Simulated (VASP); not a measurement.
Input of a VASP 6.6.1 run:

The input INCAR:

```
SYSTEM = Co
PREC = Accurate
ENCUT = 230
EDIFF = 1E-6
ISMEAR = 1
SIGMA = 0.1
LREAL = .False.
LASPH = .True.
NELM = 150
ALGO = Normal
ISIF = 2
LWAVE = .False.
LCHARG = .True.
ISPIN = 2
MAGMOM = 1.8 1.8
LORBIT = 11
LMAXMIX = 4
GGA = PE
LVHAR = .True.
```

File KPOINTS:

```
regular mesh
0
Gamma
  20 20 10
  0 0 0
```

POSCAR

```
Co                                      
1.0
    2.4155164547     -0.0000000000      0.0000000000
   -1.2077582274      2.0918986099      0.0000000000
    0.0000000000     -0.0000000000      3.8981114774
  Co            
     2
Direct
     0.3333333300000021    0.6666666699999979    0.2500000000000000
     0.6666666699999979    0.3333333300000021    0.7500000000000000
```

Potentials or basis: VASP PAW PBE potentials, recommended.

Run with:

```bash
$ cat potpaw_PBE.64/Co/POTCAR > POTCAR
$ mpirun -np 1 vasp_std > vasp.out
```

**Question.** What does it give for the site moments?

**Answer.** Co +1.55 μB.

**Question.** Estimate the net moment.

**Answer.** 3.08 μB per cell.

**Question.** What does it give for the band gap on the k mesh?

**Answer.** None (metal or under the smearing width).

**Question.** What does it give for the pressure?

**Answer.** -11.7 GPa.

The VASP run behind this (2 atoms in its input) took 31 s on one MPI rank of Intel Xeon Platinum 8375C (Ice Lake). The host was shared with other jobs, which can slow a run.

Checking the settings:

There is a fault in the input of the VASP run above. ENCUT = 230 eV lies below the default cutoff (ENMAX) of the Co potential. An incomplete basis shows most in the stress, where it acts as a false pressure (Pulay stress), and so also in a relaxed cell. The usual choice for stresses is about 1.3 times the largest ENMAX.

So the calculation was run again with this line in the INCAR, and nothing else changed:

```
ENCUT = 360
```

|  | first run | second run |
| --- | --- | --- |
| pressure (GPa) | -11.67 | 24.52 |
| size of the cell's net moment (μB) | 3.08 | 3.08 |

With the change the pressure rises by 36.19 GPa. As far as this setting goes, the second run's values are the better ones. The other settings and the input cell are as before, and weren't tested.

Both runs used VASP 6.6.1, the later one in a build with local bug fixes that don't change this comparison. The second took 31 s on one core of an Intel Xeon 6975P-C, on a shared host.
